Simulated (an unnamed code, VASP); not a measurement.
# HfS2: VASP beside the unnamed code, part 2 of 2

Wanted: the spread between two codes on one cell, functional and k mesh.

VASP 6.6.1 and the unnamed code.

So far: The structure; VASP: G0W0 gap, PBE.

## Step 3: unnamed code: G0W0 gap, PBE

Level of this step: the unnamed code beside VASP: G0W0 on Kohn-Sham DFT, plane waves, PBE, G0W0 (unnamed code).

The unnamed code runs on its default PAW (the set named soft_2) files.

The same cell, functional and mesh now go to the unnamed code, which takes its cutoff from its data sets.

File input.yaml:

```yaml
crystal:
  lattice:
    - [3.5653644711, 0.0, 0.0]
    - [-1.7826822356, 3.0876962057, 0.0]
    - [0.0, 0.0, 5.9319448761]
  atoms:
    - { symbol: Hf, position: [0.0, 0.0, 0.0] }
    - { symbol: S, position: [0.3333333333, 0.6666666667, 0.2388795108] }
    - { symbol: S, position: [0.6666666667, 0.3333333333, 0.7611204892] }
hamiltonian:
  xc: pbe
  pseudopotentials: { kind: paw }
kpoints:
  mp_grid: { grid: [6, 6, 4] }
scf:
  occupations: { method: fixed }
gw:
  n_empty_bands: 284
  ecut_chi: 150.0
  qp_bands: [v2, c2]
  qp_kpoints: band_edges
  screening: { model: contour_deformation }
```

Command:

```sh
$ dft run input.yaml --threads 4 --pin off --max-ram 9216MiB --backend cpu --events-out ev --progress --plain --runs-dir out
```

Numbers of over 12 decimals in the logs are rounded to 6 here.

The program printed:

```text
Engine: dft, aarch64-unknown-linux-gnu
Pseudopotentials: kind: paw
Pseudopotential: Hf, paw, valence charge 26, recommended cutoff 420 eV (normal), Hf.paw
Pseudopotential: S, paw, valence charge 6, recommended cutoff 420 eV (normal), S.paw
Functional definition: PBE
  parameter kappa = 0.804
  parameter beta = 0.066725
  exchange = pbe_x(kappa = kappa, mu = beta*pi^2/3)
  correlation = pbe_c(beta = beta)
Crystal: 3 atoms, lattice volume = 65.303 Å³
Basis set: ecut = 420 eV, 1285 PW (Γ)
Bands: 23, of which v1, the nominal top of the filled ones, is band 19 counted from 1 (18 counted from 0)
Symmetry: 12 space group operations
Space group: P-3m1 (ITA 164), of the structure as read, at distance tolerance 4.0e-5 Å
k-points: 24 of 144
Non-local potential: Hf, projectors of the file, l = 0: 3, l = 1: 2, l = 2: 2, l = 3: 3
Non-local potential: S, projectors of the file, l = 0: 2, l = 1: 2, l = 2: 2
PAW form: soft (Blöchl's): semilocal exchange-correlation on the pseudo side does not see the compensation charge
PAW one-centre angular grid: Hf, 590 points (default); XC on 64 Gauss nodes
PAW one-centre angular grid: S, 110 points (default); XC on 64 Gauss nodes
Initial density: superposition of atomic densities (neutral atoms: chi_scale 0, normalization atom), corrected by the library's trained network
Initial wavefunctions: pseudopotential atomic-orbital guess
Functional: x = pbe(κ = 0.804, μ = 0.219515), c = pbe(β = 0.066725)
SCF iter   1: F=—  HF=-17530.075043 eV  |F-HF|=—  |Δ(HF+E_count)|=         —  Δρ=1.39e-3  dr2=7.64e-4  ethr=1.77e-3  ⟨swp⟩=5.0  Hψ=2121  notcnv=0  defer=41
preconditioner: auto → Resta (q_TF=auto, 2.493 Å⁻¹)  ε∞=5.5  [insulator: Δε(μ)=1.050 eV  Ē_g=11.829 eV  n_scr=22 (ndim 8)  ℏωp=25.2 eV  f_vac=0.088  ε∞_Penn≈5.5]
SCF iter   2: F=—  HF=-17530.074054 eV  |F-HF|=—  |Δ(HF+E_count)|=   9.89e-4  Δρ=8.33e-4  dr2=2.37e-4  ethr=2.01e-6  ⟨swp⟩=2.7  Hψ=1249  notcnv=0  defer=45
SCF iter   3: F=—  HF=-17530.074396 eV  |F-HF|=—  |Δ(HF+E_count)|=   3.43e-4  Δρ=2.15e-4  dr2=5.79e-5  ethr=6.25e-7  ⟨swp⟩=2.0  Hψ=852  notcnv=0  defer=44
SCF iter   4: F=—  HF=-17530.074418 eV  |F-HF|=—  |Δ(HF+E_count)|=   2.12e-5  Δρ=6.94e-5  dr2=7.23e-6  ethr=1.52e-7  ⟨swp⟩=2.0  Hψ=864  notcnv=0  defer=3
SCF iter   5: F=—  HF=-17530.074420 eV  |F-HF|=—  |Δ(HF+E_count)|=   2.24e-6  Δρ=5.00e-5  dr2=3.18e-6  ethr=1.90e-8  ⟨swp⟩=2.0  Hψ=1003  notcnv=0  defer=5
SCF iter   6: F=—  HF=-17530.074421 eV  |F-HF|=—  |Δ(HF+E_count)|=   1.29e-6  Δρ=1.44e-5  dr2=1.92e-7  ethr=8.36e-9  ⟨swp⟩=2.0  Hψ=897  notcnv=0  defer=9
SCF iter   7: F=-17530.074421 eV  HF=-17530.074421 eV  |F-HF|=2.49e-8  |Δ(HF+E_count)|=   2.63e-7  Δρ=3.72e-6  dr2=1.39e-8  ethr=2.63e-10  ⟨swp⟩=5.5  Hψ=1817  notcnv=0
SCF 1 converged in 7 iterations: F = -17530.074421 eV  dr2 = 1.39e-8
  greatest PAW one-centre occupation: 0.999 electrons in one spin orbital (limit 2), on the Hf atom at site 0 (counted from 0), in its partial waves of l = 0
NSCF: frozen V_eff on 24 k-points
G₀W₀ screening: q 1/24
G₀W₀ screening: q 2/24 (q-point 16)
G₀W₀ screening: q 3/24 (q-point 18)
G₀W₀ screening: q 4/24 (q-point 19)
G₀W₀ screening: q 5/24 (q-point 20)
G₀W₀ screening: q 6/24 (q-point 21)
G₀W₀ screening: q 7/24 (q-point 4)
G₀W₀ screening: q 8/24 (q-point 5)
G₀W₀ screening: q 9/24 (q-point 6)
G₀W₀ screening: q 10/24 (q-point 7)
G₀W₀ screening: q 11/24 (q-point 8)
G₀W₀ screening: q 12/24 (q-point 9)
G₀W₀ screening: q 13/24 (q-point 10)
G₀W₀ screening: q 14/24 (q-point 11)
G₀W₀ screening: q 15/24 (q-point 13)
G₀W₀ screening: q 16/24 (q-point 15)
G₀W₀ screening: q 17/24
G₀W₀ screening: q 18/24 (q-point 23)
G₀W₀ screening: q 19/24 (q-point 12)
G₀W₀ screening: q 20/24 (q-point 14)
G₀W₀ screening: q 21/24 (q-point 2)
G₀W₀ screening: q 22/24
G₀W₀ screening: q 23/24 (q-point 24)
G₀W₀ screening: q 24/24 (q-point 3)
G₀W₀ self-energy: k 1/16
G₀W₀ self-energy: k 2/16
G₀W₀ self-energy: k 3/16
G₀W₀ self-energy: k 4/16
G₀W₀ self-energy: k 5/16
G₀W₀ self-energy: k 6/16
G₀W₀ self-energy: k 7/16
G₀W₀ self-energy: k 8/16
G₀W₀ self-energy: k 9/16
G₀W₀ self-energy: k 10/16
G₀W₀ self-energy: k 11/16
G₀W₀ self-energy: k 12/16
G₀W₀ self-energy: k 13/16
G₀W₀ self-energy: k 14/16
G₀W₀ self-energy: k 15/16
G₀W₀ self-energy: k 16/16
SCF converged after 7 iterations
Free energy (F): -17530.074421 eV
Harris-Foulkes:  -17530.074421 eV  (|F-HF|=2.49e-8)
Internal energy: -17530.074421 eV  (E = F + TS)
E sigma→0 (E₀):  -17530.074421 eV
Fermi energy:    9.346129 eV
--- Per-component energies (eV) ---
  E_band       = -193.944425
  E_kinetic    = 638.788960
  E_local      = -8315.285039  (includes V_loc(G=0)·N_el)
  E_nonlocal   = -1186.341758
  E_hartree    = 3849.107345
  E_xc         = -495.666993
  E_vxc        = -442.867474  (∫ρ·V_xc dr)
  E_paw        = -8128.224606  (= ΣΔE_a)
  E_vpaw       = 1413.545050  (= ΣTr[D̂ρ^β])
  E_aug_tail   = 0.000002  (compensation charges beyond the density's cutoff)
  E_ewald      = -3892.452332
  E_smearing   = -0.000000  (= −TS)
  E_closure    = 0.000000  (closes the sum)
  Σ components = -17530.074421   (vs F -17530.074421, Δ=0.00e0)
--- Band table (eV; the first three rows and the last of 24) ---
  k-point 0: bands = [... 15 lower, 6.4286, 9.2746, 9.3461, 9.3461, 11.3517, 11.3517, 12.0288, 15.0568]
  k-point 1: bands = [... 15 lower, 6.4434, 8.4378, 9.2919, 9.2919, 11.3335, 11.3335, 12.2822, 15.2411]
  k-point 2: bands = [... 15 lower, 6.4585, 7.5374, 9.2388, 9.2388, 11.3150, 11.3150, 12.4082, 15.4429]
  k-point 23: bands = [... 15 lower, 5.4982, 7.1634, 7.4507, 7.4507, 12.2009, 12.8414, 12.8414, 15.8047]
--- G₀W₀: contour deformation, 7 samples at zero and on the imaginary axis and 1 off it, 144 q-points, 284 empty bands' worth ---
  eigenvalues of the whole cell's RPA ε∞ on this k-mesh (on a slab, of 1 + 4πα/V) = 4.7311, 11.9596, 11.9596; static W/v taken at q = 0 is 0.096447
  bands read: the sum over 303 bands ends inside a degenerate multiplet in 3 slots, whose members it reads at an even weight; the widest, k=0: bands 303 to 304 (counted from 1) at 1/2 each
  gw.qp_kpoints: band_edges: 16 of 24 stored k-points solved, in 1 pass; an edge of the gap read off the rows below is read off those points alone
    valence top: of the k-points left out ik 14 came nearest to being solved in a further pass, in band 19 (counted from 1, as in the quasiparticle table): it holds the edge there only if its correction is more favourable than any solved in that band by at least 0.518 eV; those differ by 0.106 eV
    conduction bottom: of the k-points left out ik 6 came nearest to being solved in a further pass, in band 20 (counted from 1, as in the quasiparticle table): it holds the edge there only if its correction is more favourable than any solved in that band by at least 0.826 eV; those differ by 0.135 eV
    ik  band        ε_KS         Σx   Σc(E_QP)       V_xc       Z   E_QP_lin       E_QP  E_QP is
     0    18      9.3461   -18.9150     1.6490   -16.6469  0.7505     8.7199     8.7271  root
     0    19      9.3461   -18.9150     1.6490   -16.6469  0.7505     8.7199     8.7271  root
     0    20     11.3517   -10.9491    -4.7060   -16.0350  0.7568    11.7349    11.7316  root
     0    21     11.3517   -10.9491    -4.7060   -16.0350  0.7568    11.7349    11.7316  root
     1    18      9.2919   -18.8675     1.6711   -16.5741  0.7499     8.6622     8.6696  root
     1    19      9.2919   -18.8675     1.6711   -16.5741  0.7499     8.6622     8.6696  root
     1    20     11.3335   -10.9111    -4.6960   -15.9843  0.7572    11.7139    11.7107  root
     1    21     11.3335   -10.9111    -4.6960   -15.9843  0.7572    11.7139    11.7107  root
     2    18      9.2388   -18.8247     1.6941   -16.5048  0.7493     8.6053     8.6129  root
     2    19      9.2388   -18.8247     1.6941   -16.5048  0.7493     8.6053     8.6129  root
     2    20     11.3150   -10.8729    -4.6856   -15.9332  0.7576    11.6928    11.6897  root
     2    21     11.3150   -10.8729    -4.6856   -15.9332  0.7576    11.6928    11.6897  root
     3    18      8.6788   -18.3741     1.6664   -16.1014  0.7461     8.0646     8.0725  root
     3    19      9.2828   -18.6176     1.8160   -16.1852  0.7419     8.6585     8.6664  root
     3    20     11.2503   -10.6644    -4.4930   -15.4844  0.7567    11.5797    11.5773  root
     3    21     12.1839   -11.3594    -4.8920   -16.6075  0.7399    12.5431    12.5399  root
     4    18      8.7195   -18.3841     1.6351   -16.1467  0.7468     8.1096     8.1172  root
     4    19      8.9292   -18.3700     1.9085   -15.8262  0.7401     8.2842     8.2939  root
     4    20     11.2079   -10.6030    -4.4901   -15.4174  0.7580    11.5344    11.5322  root
     4    21     12.1817   -11.3844    -4.8653   -16.6012  0.7401    12.5363    12.5332  root
     5    18      8.3497   -18.0058     2.1709   -15.1672  0.7322     7.6684     7.6820  root
     5    19      8.6228   -18.3050     1.6864   -16.0077  0.7455     8.0037     8.0119  root
     5    20     11.1993   -10.6376    -4.4510   -15.4047  0.7588    11.5175    11.5154  root
     5    21     12.1916   -11.4018    -4.8862   -16.6430  0.7398    12.5498    12.5466  root
[...]
20    18      7.2369   -18.6909     2.5879   -15.4745  0.7109     6.5982     6.6084  root
    20    19      7.8448   -18.3120     2.4405   -15.1965  0.7223     7.1552     7.1699  root
    20    20     11.5453   -10.9663    -4.3561   -15.5954  0.7496    11.8197    11.8182  root
    20    21     12.8298   -10.7898    -5.1976   -16.3465  0.7354    13.1924    13.1889  root
    23    18      7.4507   -18.7852     2.5154   -15.6747  0.7065     6.8469     6.8556  root
    23    19      7.4507   -18.7852     2.5154   -15.6747  0.7065     6.8469     6.8556  root
    23    20     12.2009   -10.5854    -5.1972   -16.1634  0.7459    12.5854    12.5817  root
    23    21     12.8414   -10.5499    -5.1605   -16.0491  0.7334    13.1834    13.1801  root
```

Elapsed: 4.4 min, on 4 threads of Arm Neoverse V2, shared host; peak memory 0.92 GiB.

## Step 4: Side by side

Known differences besides the PAW data sets themselves: the two programs' PAW sets differ in cores and partial waves, which matters most in GW; the data sets hold 38 valence electrons in the unnamed code (default PAW (the set named soft_2) files) and 24 in VASP; the cutoff is 420 eV in the unnamed code and 330 eV in VASP; the unnamed code integrates over frequency by contour deformation, VASP on a grid of NOMEGA points. Total energies have different zeros and are not compared.

Compared:

```csv
quantity,unnamed code,VASP,difference
G0W0 gap on the mesh (eV),1.92,2.17,-0.25
PBE gap under it (eV),1.04,1.05,-0.01
```

## Step 5: Looking for the cause

The difference is large enough to ask for its cause, so further runs change the set-up of one program at a time, as the table lists.

```csv
run,difference in G0W0 gap on the mesh (eV)
as above,-0.25
The unnamed code's larger PAW set (cutoff 620 eV),-0.26
norm-conserving potentials (cutoff 789 eV),-0.22
```

Wall times of the further runs, in the table's order: the unnamed code 5.1 min and the unnamed code 4.8 min, on 4 threads of Arm Neoverse V2, shared host.

## Step 6: Summary of results

```yaml
difference_in_g0w0_gap_on_the_mesh_g0w0_gap_pbe: -0.25 eV
```

What this shows: The difference in G0W0 gap on the mesh is -0.25 eV (G0W0 gap, PBE), beyond the 0.15 eV picked in this series as the mark of a large difference. For G0W0 gap, PBE: no further run halves the difference in G0W0 gap on the mesh; only the unnamed code's side was varied, and the unnamed code's runs with other potentials lie closer to each other than to VASP, which for this quantity points to VASP's side; this was not tested here. Differences of this kind measure data sets and numerical settings, not the functional's error against experiment.

## Correction: the frequency grid was too coarse

The run discussed here is from an earlier part, so its input isn't shown above.

The log of VASP's G0W0 run flags a fault:

```text
 -----------------------------------------------------------------------------
|                                                                             |
|           W    W    AA    RRRRR   N    N  II  N    N   GGGG   !!!           |
|           W    W   A  A   R    R  NN   N  II  NN   N  G    G  !!!           |
|           W    W  A    A  R    R  N N  N  II  N N  N  G       !!!           |
|           W WW W  AAAAAA  RRRRR   N  N N  II  N  N N  G  GGG   !            |
|           WW  WW  A    A  R   R   N   NN  II  N   NN  G    G                |
|           W    W  A    A  R    R  N    N  II  N    N   GGGG   !!!           |
|                                                                             |
|     Automatic setting of frequency mesh for GW failed. Frequency mesh       |
|     properly not suitable for determining QP energies. Consider             |
|     increasing number of kpoints.                                           |
|                                                                             |
 -----------------------------------------------------------------------------
```

NOMEGA = 48 has to cover frequencies up to 354 eV, and near 10 eV its points are 0.79 eV apart. Its first step, 0.93 eV, is too large beside a starting gap of 1.05 eV. The warning suggests more k points, but the grid itself can be refined on the same mesh. A coarse grid also brings a wide broadening, because the default CSHIFT goes as OMEGAMAX/NOMEGA, and that shifts the quasiparticle levels.

The rerun takes more frequencies, sets the end of the grid's dense part (OMEGAMAX), and fixes CSHIFT so that grid and broadening can be tested one at a time. After a fresh ground state and empty bands, the GW step runs with these changes:

```diff
-NOMEGA = 48
+NOMEGA = 384
+KPAR = 2
+MAXMEM = 1400
+OMEGAMAX = 30
+CSHIFT = 0.2
```

MAXMEM only caps each rank's memory and KPAR shares the k points among the ranks. The series that tests it:

| run | NOMEGA | OMEGAMAX (eV) | CSHIFT (eV) | spacing near 10 eV (eV) | grid warning | gap (eV) |
| --- | --- | --- | --- | --- | --- | --- |
| first run | 48 | default | default | 0.79 | yes | 2.170 |
| the same again | 48 | default | default | 0.79 | yes | 2.170 |
| test | 192 | 30 | 0.4 | 0.31 | no | 1.990 |
| test | 192 | 30 | 0.2 | 0.31 | no | 1.970 |
| rerun | 384 | 30 | 0.2 | 0.15 | no | 1.968 |

Doubling the grid from 192 to 384 points moves the gap by 2 meV, and the warning is gone. Halving the broadening from 0.4 to 0.2 eV moves it by 20 meV. The rerun is thus converged in the frequency integration to about 0.02 eV. The first run was on 8 MPI ranks of AMD EPYC 9R45 (Zen 5), shared host. The new runs used another build of VASP 6.6.1, on 16 MPI ranks of AMD EPYC (Zen 4) in a virtual machine, shared host.

The quasiparticle gap on this mesh is 1.97 eV, not 2.17 eV: the first grid put it 0.20 eV (10 %) too high. The GW correction to the starting gap is +0.91 eV in place of +1.12 eV. Any other number that rests on VASP's first quasiparticle levels is still that of the coarse grid. Convergence in the bands, the response cutoff and the k mesh is a separate matter, which this test doesn't settle.

Beside the unnamed code, whose run is unchanged:

| quantity (eV) | unnamed code | VASP, first | VASP, rerun | difference, first | difference, rerun |
| --- | --- | --- | --- | --- | --- |
| G0W0 gap | 1.92 | 2.17 | 1.97 | -0.25 | -0.04 |

The two programs' G0W0 gaps were 0.25 eV apart, and now are 0.04 eV apart. Most of the first difference came from VASP's frequency grid.

[Lines on the potential files, build, host, timing and source positions are cut from VASP's logs without a mark.]

[Logs are printed without paths, hosts, clocks, repeated set-up lines and the standing remarks that a program may print on its own settings, such as how far it seeks lower states.]

[Hosts, paths, dates, database ids (printed as entryN), source tags and the programs' standing remarks are cut or masked in the printed files.]
